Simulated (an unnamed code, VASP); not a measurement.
## AlAs: VASP beside the unnamed code

One calculation is typed for both programs; each brings its own data sets. How far apart do they land? The cell is taken from a series of runs on this material, whose earlier steps may have relaxed, scaled, displaced or heated it; both programs get it as it stands.

Calculated with the unnamed code; plane waves, with VASP 6.6.1 beside it; LDA.

**1. The starting structure**

The structure is cubic, space group F-43m (No. 216). The conventional cell has a = 5.627 Å, b = 5.627 Å, c = 5.627 Å, α = 90.00°, β = 90.00°, γ = 90.00°. Nearest to Al lie 4 As at 2.44 Å. Nearest to As lie 4 Al at 2.44 Å. Farther neighbours are not listed.

**2. VASP: zone-centre phonons, LDA**

Second derivatives magnify differences that forces hide, and they need a tight electronic threshold.

Lines of VASP's logs that name or quote its potential files are left out.

Contents of INCAR:

```
SYSTEM = AlAs
PREC = Accurate
ENCUT = 500
EDIFF = 1E-08
NELM = 120
ISMEAR = 0
SIGMA = 0.01
LREAL = .FALSE.
ALGO = Normal
GGA = CA
NBANDS = 10
LORBIT = 11
LWAVE = .FALSE.
LCHARG = .FALSE.
ISIF = 2
IBRION = 8
LEPSILON = .TRUE.
LASPH = .TRUE.
GGA_COMPAT = .FALSE.
EFERMI = MIDGAP
KPAR = 2
```

Contents of POSCAR:

```
AlAs
1.0
    0.0000000000      2.8135552145      2.8135552145
    2.8135552145      0.0000000000      2.8135552145
    2.8135552145      2.8135552145      0.0000000000
Al As
1 1
Direct
    0.0000000000      0.0000000000      0.0000000000
    0.2500000000      0.2500000000      0.2500000000
```

Contents of KPOINTS:

```
Automatic mesh
0
Gamma
8 8 8
0 0 0
```

The projector-augmented-wave data sets are Al and As (LDA family, release 64).

Started as:

```bash
mpirun -np 2 vasp_std
```

Numbers of over 12 decimals in the logs are rounded to 6 here.

What it wrote:

```text
[banner, memory and clock lines left out]
running    2 mpi-ranks, on    1 nodes
 distrk:  each k-point on    1 cores,    2 groups
 distr:  one band on    1 cores,    1 groups

 POSCAR found type information on POSCAR AlAs
 POSCAR found :  2 types and       2 ions
 LDA part: xc-table for (Slater(with rela. corr.)+CA(PZ))
 , standard interpolation
 POSCAR, INCAR and KPOINTS ok, starting setup
 FFT: planning ... GRIDC
 FFT: planning ... GRID_SOFT
 FFT: planning ... GRID
 WAVECAR not read
 entering main loop
       N       E                     dE             d eps       ncg     rms          rms(c)
DAV:   1     0.119079107639E+02    0.11908E+02   -0.29187E+03   580   0.575E+02
DAV:   2    -0.990833040071E+01   -0.21816E+02   -0.21050E+02   726   0.896E+01
DAV:   3    -0.108304369470E+02   -0.92211E+00   -0.91938E+00   778   0.185E+01
DAV:   4    -0.108362328142E+02   -0.57959E-02   -0.57955E-02   672   0.159E+00
DAV:   5    -0.108362832342E+02   -0.50420E-04   -0.50420E-04   686   0.157E-01    0.342E+00
DAV:   6    -0.105758871270E+02    0.26040E+00   -0.42586E-01   628   0.253E+00    0.193E+00
DAV:   7    -0.105173877613E+02    0.58499E-01   -0.19513E-01   694   0.181E+00    0.668E-01
DAV:   8    -0.105138484077E+02    0.35394E-02   -0.13652E-02   632   0.577E-01    0.912E-02
DAV:   9    -0.105138120786E+02    0.36329E-04   -0.73121E-04   650   0.148E-01    0.417E-02
DAV:  10    -0.105138235041E+02   -0.11425E-04   -0.35127E-05   650   0.324E-02    0.112E-02
DAV:  11    -0.105138248001E+02   -0.12960E-05   -0.26028E-06   710   0.949E-03    0.630E-03
DAV:  12    -0.105138244519E+02    0.34822E-06   -0.15618E-06   636   0.509E-03    0.130E-03
DAV:  13    -0.105138244548E+02   -0.29488E-08   -0.43405E-08   670   0.139E-03
   1 F= -.10513824E+02 E0= -.10513824E+02  d E =0.000000E+00
 Linear response reoptimize wavefunctions to high precision
DAV:   1    -0.105138244531E+02    0.17631E-08   -0.54058E-09   632   0.340E-04
DAV:   2    -0.105138244531E+02   -0.34106E-11   -0.93787E-11   338   0.707E-05
 Linear response G [H, r] |phi>, progress :
  Direction:   1
       N       E                     dE             d eps       ncg     rms
RMM:   1    -0.467821868930E+02   -0.46782E+02    0.12639E+01  1467   0.446E+01
RMM:   2    -0.366335133040E+02    0.10149E+02   -0.37276E+00   949   0.116E+01
RMM:   3    -0.366366217744E+02   -0.31085E-02   -0.47296E-02   963   0.157E+00
RMM:   4    -0.366384583661E+02   -0.18366E-02    0.10744E-03  1027   0.241E-01
RMM:   5    -0.366386777692E+02   -0.21940E-03    0.15911E-04  1010   0.408E-02
RMM:   6    -0.366386960832E+02   -0.18314E-04    0.18739E-05  1052   0.802E-03
RMM:   7    -0.366386977331E+02   -0.16499E-05    0.38442E-06  1044   0.182E-03
RMM:   8    -0.366386979075E+02   -0.17436E-06    0.22281E-06  1044   0.669E-04
RMM:   9    -0.366386980736E+02   -0.16612E-06    0.14806E-05   868   0.439E-04
RMM:  10    -0.366386980609E+02    0.12721E-07    0.27028E-05   716   0.403E-04
RMM:  11    -0.366386980588E+02    0.20091E-08    0.24104E-05   636   0.405E-04
RMM:  12    -0.366386981742E+02   -0.11539E-06    0.17383E-05   576   0.399E-04
 Linear response G [H, r] |phi>, progress :
  Direction:   2
       N       E                     dE             d eps       ncg     rms
RMM:   1    -0.473514169050E+02   -0.47351E+02   -0.25999E+01  1458   0.432E+01
RMM:   2    -0.378999218591E+02    0.94515E+01   -0.30601E+00   949   0.109E+01
RMM:   3    -0.379137118953E+02   -0.13790E-01   -0.35817E-02   970   0.145E+00
RMM:   4    -0.379154375855E+02   -0.17257E-02    0.11929E-03  1029   0.223E-01
RMM:   5    -0.379156526072E+02   -0.21502E-03    0.16026E-04  1021   0.383E-02
RMM:   6    -0.379156708167E+02   -0.18209E-04    0.15689E-05  1049   0.756E-03
RMM:   7    -0.379156725469E+02   -0.17302E-05   -0.29866E-06  1046   0.177E-03
RMM:   8    -0.379156731798E+02   -0.63287E-06   -0.24012E-05  1065   0.693E-04
RMM:   9    -0.379156726573E+02    0.52254E-06   -0.82523E-06   847   0.478E-04
RMM:  10    -0.379156726909E+02   -0.33667E-07   -0.25889E-06   714   0.445E-04
RMM:  11    -0.379156726688E+02    0.22142E-07    0.10057E-05   636   0.445E-04
RMM:  12    -0.379156726837E+02   -0.14917E-07   -0.28098E-06   583   0.440E-04
 Linear response G [H, r] |phi>, progress :
  Direction:   3
       N       E                     dE             d eps       ncg     rms
RMM:   1    -0.249289524341E+02   -0.24929E+02    0.19244E+02  1379   0.418E+01
RMM:   2    -0.229698855510E+02    0.19591E+01   -0.28365E+00   942   0.978E+00
RMM:   3    -0.229724323335E+02   -0.25468E-02   -0.64341E-02   950   0.138E+00
RMM:   4    -0.229726830030E+02   -0.25067E-03   -0.11530E-03  1013   0.218E-01
RMM:   5    -0.229726991202E+02   -0.16117E-04   -0.40447E-05  1022   0.373E-02
RMM:   6    -0.229726995622E+02   -0.44202E-06   -0.93622E-07  1038   0.772E-03
RMM:   7    -0.229726995939E+02   -0.31672E-07    0.12647E-06  1042   0.183E-03
RMM:   8    -0.229726995906E+02    0.32912E-08    0.13568E-06   996   0.720E-04
RMM:   9    -0.229726995464E+02    0.44200E-07    0.52724E-06   870   0.480E-04
RMM:  10    -0.229726995593E+02   -0.12877E-07    0.21336E-06   726   0.438E-04
RMM:  11    -0.229726995330E+02    0.26312E-07    0.47802E-06   608   0.431E-04
RMM:  12    -0.229726995087E+02    0.24325E-07    0.36655E-06   525   0.429E-04
RMM:  13    -0.229726995098E+02   -0.11406E-08    0.91528E-06   469   0.429E-04
[...]
dielectric tensor                  component  3 :     1.356    -1.536     5.919
 Linear response to external field, progress :
  Direction:   1
       N       E                     dE             d eps       ncg     rms          rms(c)
RMM:   1    -0.116401638137E+01   -0.11640E+01   -0.51080E+00  4289   0.319E+00
RMM:   2    -0.119573288188E+01   -0.31717E-01   -0.13939E-02  3107   0.587E-01    0.148E+00
RMM:   3    -0.114193949156E+01    0.53793E-01   -0.35374E-02  3092   0.823E-01    0.817E-01
RMM:   4    -0.117298008065E+01   -0.31041E-01   -0.35384E-02  3094   0.863E-01    0.144E-01
RMM:   5    -0.118514023870E+01   -0.12160E-01   -0.10302E-03  3163   0.192E-01    0.189E-02
RMM:   6    -0.118569454740E+01   -0.55431E-03   -0.26041E-05  3234   0.304E-02    0.110E-02
RMM:   7    -0.118605840887E+01   -0.36386E-03   -0.18376E-06  3218   0.848E-03    0.818E-04
RMM:   8    -0.118605808420E+01    0.32467E-06   -0.13005E-08  3377   0.103E-03    0.406E-04
RMM:   9    -0.118605979297E+01   -0.17088E-05   -0.49268E-08  3319   0.326E-04    0.355E-05
RMM:  10    -0.118606059822E+01   -0.80525E-06   -0.11169E-07  2730   0.690E-05    0.121E-05
RMM:  11    -0.118606021624E+01    0.38198E-06    0.45909E-08  1977   0.536E-05    0.258E-06
 change of polarisation eV/A/(eV/A) component  1 :     2.208     0.738     0.372
 dielectric tensor                  component  1 :     9.970     2.999     1.511
 Linear response to external field, progress :
  Direction:   2
       N       E                     dE             d eps       ncg     rms          rms(c)
RMM:   1    -0.116534505004E+01   -0.11653E+01   -0.51213E+00  4287   0.319E+00
RMM:   2    -0.119572504895E+01   -0.30380E-01   -0.14010E-02  3106   0.587E-01    0.148E+00
RMM:   3    -0.114193637900E+01    0.53789E-01   -0.35443E-02  3090   0.823E-01    0.817E-01
RMM:   4    -0.117297458038E+01   -0.31038E-01   -0.35416E-02  3094   0.863E-01    0.144E-01
RMM:   5    -0.118514281494E+01   -0.12168E-01   -0.10298E-03  3163   0.192E-01    0.189E-02
RMM:   6    -0.118569340645E+01   -0.55059E-03   -0.25850E-05  3236   0.303E-02    0.110E-02
RMM:   7    -0.118605829657E+01   -0.36489E-03   -0.18437E-06  3222   0.847E-03    0.820E-04
RMM:   8    -0.118605799320E+01    0.30337E-06    0.14881E-08  3386   0.103E-03    0.405E-04
RMM:   9    -0.118605965323E+01   -0.16600E-05    0.91471E-08  3307   0.327E-04    0.356E-05
RMM:  10    -0.118606047415E+01   -0.82091E-06   -0.46700E-08  2745   0.695E-05    0.121E-05
RMM:  11    -0.118606008817E+01    0.38598E-06   -0.17452E-07  1967   0.532E-05    0.260E-06
 change of polarisation eV/A/(eV/A) component  2 :     0.711     2.208     0.358
 dielectric tensor                  component  2 :     2.889     9.970     1.455
 Linear response to external field, progress :
  Direction:   3
       N       E                     dE             d eps       ncg     rms          rms(c)
RMM:   1    -0.116447848630E+01   -0.11645E+01   -0.51126E+00  4287   0.319E+00
RMM:   2    -0.119572784360E+01   -0.31249E-01   -0.13976E-02  3106   0.587E-01    0.148E+00
RMM:   3    -0.114193635323E+01    0.53791E-01   -0.35448E-02  3090   0.823E-01    0.817E-01
RMM:   4    -0.117297480102E+01   -0.31038E-01   -0.35423E-02  3094   0.863E-01    0.144E-01
RMM:   5    -0.118514251956E+01   -0.12168E-01   -0.10297E-03  3163   0.192E-01    0.189E-02
RMM:   6    -0.118569346718E+01   -0.55095E-03   -0.25844E-05  3233   0.303E-02    0.110E-02
RMM:   7    -0.118605826192E+01   -0.36479E-03   -0.18384E-06  3221   0.847E-03    0.820E-04
RMM:   8    -0.118605797412E+01    0.28780E-06   -0.26592E-08  3375   0.103E-03    0.405E-04
RMM:   9    -0.118605963315E+01   -0.16590E-05   -0.13648E-07  3302   0.327E-04    0.356E-05
RMM:  10    -0.118606045178E+01   -0.81863E-06   -0.14046E-07  2751   0.695E-05    0.122E-05
RMM:  11    -0.118606006447E+01    0.38731E-06    0.88558E-08  1952   0.531E-05    0.259E-06
 change of polarisation eV/A/(eV/A) component  3 :     0.567     0.543     2.208
 dielectric tensor                  component  3 :     2.303     2.208     9.970
 Linear response DOF=           2
 Linear response progress:
  Degree of freedom:   1/  2
       N       E                     dE             d eps       ncg     rms          rms(c)
RMM:   1    -0.699737907338E-02   -0.69974E-02    0.11767E-03  4402   0.540E-01
RMM:   2    -0.592068072087E-02    0.10767E-02   -0.34750E-04  2963   0.131E-01    0.496E-02
RMM:   3    -0.587481243368E-02    0.45868E-04   -0.27357E-05  3144   0.244E-02    0.301E-02
RMM:   4    -0.584190071129E-02    0.32912E-04   -0.34613E-06  3079   0.204E-02    0.224E-03
RMM:   5    -0.583496791072E-02    0.69328E-05   -0.12396E-08  3224   0.294E-03    0.663E-04
RMM:   6    -0.583228873063E-02    0.26792E-05    0.30926E-07  3245   0.832E-04    0.225E-04
RMM:   7    -0.583186634372E-02    0.42239E-06    0.43716E-07  3258   0.222E-04    0.418E-05
RMM:   8    -0.583187888543E-02   -0.12542E-07    0.22018E-08  3295   0.415E-05    0.169E-05
RMM:   9    -0.583188695701E-02   -0.80716E-08    0.59527E-09  3356   0.198E-05    0.248E-06
 first order change of Fermi-energy  -0.92827E+00
 force on displaced ion       1 direction 1 :  -9.525  -0.000  -0.000
 Born effective charge ion    1 direction 1 :   2.106   0.000   0.000
 Linear response progress:
  Degree of freedom:   2/  2
       N       E                     dE             d eps       ncg     rms          rms(c)
RMM:   1    -0.459474690419E-01   -0.45947E-01    0.85738E-02  4269   0.118E+00
RMM:   2    -0.461163950586E-01   -0.16893E-03   -0.70669E-04  3019   0.198E-01    0.884E-02
RMM:   3    -0.462782792884E-01   -0.16188E-03   -0.33279E-05  3133   0.442E-02    0.499E-02
RMM:   4    -0.466527996147E-01   -0.37452E-03   -0.29436E-05  3071   0.391E-02    0.642E-03
RMM:   5    -0.466495233555E-01    0.32763E-05    0.43681E-06  3207   0.775E-03    0.221E-03
RMM:   6    -0.466451181746E-01    0.44052E-05    0.21245E-07  3307   0.112E-03    0.130E-03
RMM:   7    -0.466420685831E-01    0.30496E-05    0.13022E-07  3279   0.371E-04    0.187E-04
RMM:   8    -0.466419409038E-01    0.12768E-06    0.49816E-08  3370   0.940E-05    0.182E-05
RMM:   9    -0.466419816621E-01   -0.40758E-07   -0.23483E-08  3382   0.370E-05    0.312E-06
RMM:  10    -0.466419902099E-01   -0.85478E-08   -0.11127E-08  3474   0.246E-05    0.221E-06
 first order change of Fermi-energy   0.92858E+00
 force on displaced ion       2 direction 1 :  -9.531   0.000   0.000
 Born effective charge ion    2 direction 1 :  -2.201   0.000   0.000
 Born effective charges drift removed
 Linear response finished
```

Parts of OUTCAR (step 2):

```text
ion  position               nearest neighbor table
   1  0.000  0.000  0.000-   2 2.44   2 2.44   2 2.44   2 2.44
   2  0.250  0.250  0.250-   1 2.44   1 2.44   1 2.44   1 2.44

  LATTYP: Found a face centered cubic cell.
 ALAT       =     5.6271104290

 Subroutine GETGRP returns: Found 24 space group operations
 (whereof 24 operations were pure point group operations)

The static configuration has the point symmetry T_d .

 Found     29 irreducible k-points:

   k-points           NKPTS =     29   k-points in BZ     NKDIM =     29   number of bands    NBANDS=     10

   dimension x,y,z NGX =    30 NGY =   30 NGZ =   30
   dimension x,y,z NGXF=    60 NGYF=   60 NGZF=   60

   ENCUT  =  500.0 eV  36.75 Ry    6.06 a.u.   7.25  7.25  7.25*2*pi/ulx,y,z

   NELECT =       8.0000    total number of electrons

 k-points in reciprocal lattice and weights: Automatic mesh
   0.00000000  0.00000000  0.00000000       0.002
   0.12500000  0.00000000  0.00000000       0.016
   0.25000000  0.00000000  0.00000000       0.016
   0.37500000  0.00000000  0.00000000       0.016
   0.50000000  0.00000000  0.00000000       0.008
   0.12500000  0.12500000  0.00000000       0.012
   0.25000000  0.12500000  0.00000000       0.047
   0.37500000  0.12500000  0.00000000       0.047
   0.50000000  0.12500000  0.00000000       0.047
[...]
-0.37500000  0.50000000  0.12500000       0.023
  -0.25000000  0.50000000  0.25000000       0.012

 average (electrostatic) potential at core
       1 -74.1982       2 -52.8423

  Total        0.1198484      0.1198484      0.1198484      0.0000000      0.0000000     -0.0000000
  in kB        4.3106862      4.3106862      4.3106862      0.0000000      0.0000000     -0.0000000
  external PRESSURE =       4.3106862 kB  Pullay stress =       0.0000000 kB

  energy-cutoff  :      500.00
  volume of cell :       44.54
      direct lattice vectors                 reciprocal lattice vectors
     0.000000000  2.813555215  2.813555215    -0.177711103  0.177711103  0.177711103
     2.813555215  0.000000000  2.813555215     0.177711103 -0.177711103  0.177711103
     2.813555215  2.813555215  0.000000000     0.177711103  0.177711103 -0.177711103

 POSITION                                       TOTAL-FORCE (eV/Angst)
 -----------------------------------------------------------------------------------
      0.00000      0.00000      0.00000         0.000000      0.000000      0.000000
      1.40678      1.40678      1.40678        -0.000000     -0.000000     -0.000000
 -----------------------------------------------------------------------------------
    total drift:                                0.000000      0.000000      0.000000

 MACROSCOPIC STATIC DIELECTRIC TENSOR (including local field effects in DFT)
 ------------------------------------------------------
           9.970019    -0.000000    -0.000000
           0.000000     9.970019    -0.000000
          -0.000000    -0.000000     9.970019
 ------------------------------------------------------

 PIEZOELECTRIC TENSOR (including local field effects)  for field in x, y, z        (C/m^2)
          XX          YY          ZZ          XY          YZ          ZX
  --------------------------------------------------------------------------------
  x    -0.00000    -0.00000    -0.00000     0.00000    -0.66301     0.00000
  y    -0.00000     0.00000    -0.00000     0.00000    -0.00000    -0.66301
  z    -0.00000    -0.00000     0.00000    -0.66301     0.00000     0.00000

 BORN EFFECTIVE CHARGES (including local field effects) (in |e|, cummulative output)
 ---------------------------------------------------------------------------------
 ion    1
    1     2.15086     0.00000     0.00000
    2     0.00000     2.15086    -0.00000
    3    -0.00000    -0.00000     2.15086
 ion    2
    1    -2.15086    -0.00000    -0.00000
    2     0.00000    -2.15086     0.00000
    3     0.00000     0.00000    -2.15086

 Eigenvectors and eigenvalues of the dynamical matrix
 ----------------------------------------------------

   1 f  =   10.833627 THz    68.069687 2PiTHz  361.370903 cm-1    44.804261 meV
             X         Y         Z           dx          dy          dz
      0.000000  0.000000  0.000000    -0.857387    0.000000    0.000000
      1.406778  1.406778  1.406778     0.514673    0.000000    0.000000

   2 f  =   10.833627 THz    68.069687 2PiTHz  361.370903 cm-1    44.804261 meV
             X         Y         Z           dx          dy          dz
      0.000000  0.000000  0.000000     0.000000   -0.857387   -0.000000
      1.406778  1.406778  1.406778     0.000000    0.514673    0.000000

   3 f  =   10.833627 THz    68.069687 2PiTHz  361.370903 cm-1    44.804261 meV
             X         Y         Z           dx          dy          dz
      0.000000  0.000000  0.000000     0.000000   -0.000000    0.857387
      1.406778  1.406778  1.406778     0.000000   -0.000000   -0.514673

   4 f/i=    0.001429 THz     0.008980 2PiTHz    0.047674 cm-1     0.005911 meV
             X         Y         Z           dx          dy          dz
      0.000000  0.000000  0.000000     0.000000    0.343441   -0.383323
      1.406778  1.406778  1.406778     0.000000    0.572133   -0.638573

   5 f/i=    0.001429 THz     0.008980 2PiTHz    0.047674 cm-1     0.005911 meV
             X         Y         Z           dx          dy          dz
      0.000000  0.000000  0.000000    -0.514673    0.000000    0.000000
      1.406778  1.406778  1.406778    -0.857387    0.000000    0.000000

   6 f/i=    0.001429 THz     0.008980 2PiTHz    0.047674 cm-1     0.005911 meV
             X         Y         Z           dx          dy          dz
      0.000000  0.000000  0.000000     0.000000   -0.383323   -0.343441
      1.406778  1.406778  1.406778     0.000000   -0.638573   -0.572133

 MACROSCOPIC STATIC DIELECTRIC TENSOR IONIC CONTRIBUTION
 ------------------------------------------------------
           1.972458     0.000000     0.000000
           0.000000     1.972458    -0.000000
           0.000000    -0.000000     1.972458
 ------------------------------------------------------

 ELASTIC MODULI CONTR FROM IONIC RELAXATION (kBar)
 Direction    XX          YY          ZZ          XY          YZ          ZX
 --------------------------------------------------------------------------------
 XX          -0.0000      0.0000      0.0000      0.0000      0.0000      0.0000
 YY           0.0000     -0.0000      0.0000      0.0000      0.0000     -0.0000
 ZZ           0.0000      0.0000     -0.0000      0.0000      0.0000      0.0000
 XY           0.0000      0.0000      0.0000   -247.5934      0.0000      0.0000
 YZ           0.0000      0.0000      0.0000      0.0000   -247.5934      0.0000
 ZX           0.0000     -0.0000      0.0000      0.0000      0.0000   -247.5934
 --------------------------------------------------------------------------------

 PIEZOELECTRIC TENSOR IONIC CONTR  for field in x, y, z        (C/m^2)
          XX          YY          ZZ          XY          YZ          ZX
  --------------------------------------------------------------------------------
  x    -0.00000     0.00000    -0.00000     0.00000     0.65758     0.00000
  y     0.00000     0.00000     0.00000    -0.00000     0.00000     0.65758
  z     0.00000    -0.00000    -0.00000     0.65758    -0.00000    -0.00000
```

The dielectric response converges more slowly with the mesh than energies do, so tensor and charges may still move on a finer one.

**A fault in the set-up: too coarse a k mesh for the dielectric tensor**

The dielectric tensor of VASP's phonon run in step 2 comes from a 8×8×8 mesh. It converges far more slowly with the k mesh than the energy does, because the transitions with the least energy weigh most and often lie in a small part of the zone. VASP doesn't warn of that, so only denser meshes can show it.

The rerun has a denser mesh (without the modes, to save time). Changes to INCAR:

```diff
-IBRION = 8
-KPAR = 2
+KPAR = 4
```

KPOINTS:

```
Automatic mesh
0
Gamma
16 16 16
0 0 0
```

KPAR shares the k points among the ranks. The runs side by side:

| run | k mesh | ε∞ xx | Born charge xx of the first Al (e) | Born charge xx of the first As (e) |
| --- | --- | --- | --- | --- |
| first run | 8×8×8 | 9.970 | 2.151 | -2.151 |
| the same again | 8×8×8 | 9.970 | 2.151 | -2.151 |
| test | 12×12×12 | 9.480 | 2.124 | -2.124 |
| rerun | 16×16×16 | 9.432 | 2.122 | -2.122 |

The last two rows agree within 0.048 in ε∞ and 0.002 e, so these results are converged in this setting to about that. The first run was on 2 MPI ranks of Intel Xeon 6975P-C (Granite Rapids), shared host. The new runs used another build of VASP 6.6.1, on 4 MPI ranks of AMD EPYC (Zen 3) in a virtual machine, shared host.

ε∞ xx goes from 9.970 to 9.432 (-5.4 %). These values supersede the first ones. Other numbers and conclusions above still rest on the first settings, and may be off too.

[end of part 1 of 2]

[Lines on the potential files, build, host, timing and source positions are cut from VASP's logs without a mark.]

[Logs are printed without paths, hosts, clocks, repeated set-up lines and the standing remarks that a program may print on its own settings, such as how far it seeks lower states.]

[Hosts, paths, dates, database ids (printed as entryN), source tags and the programs' standing remarks are cut or masked in the printed files.]

[VASP runs that did not converge can be left out without a line of their own.]
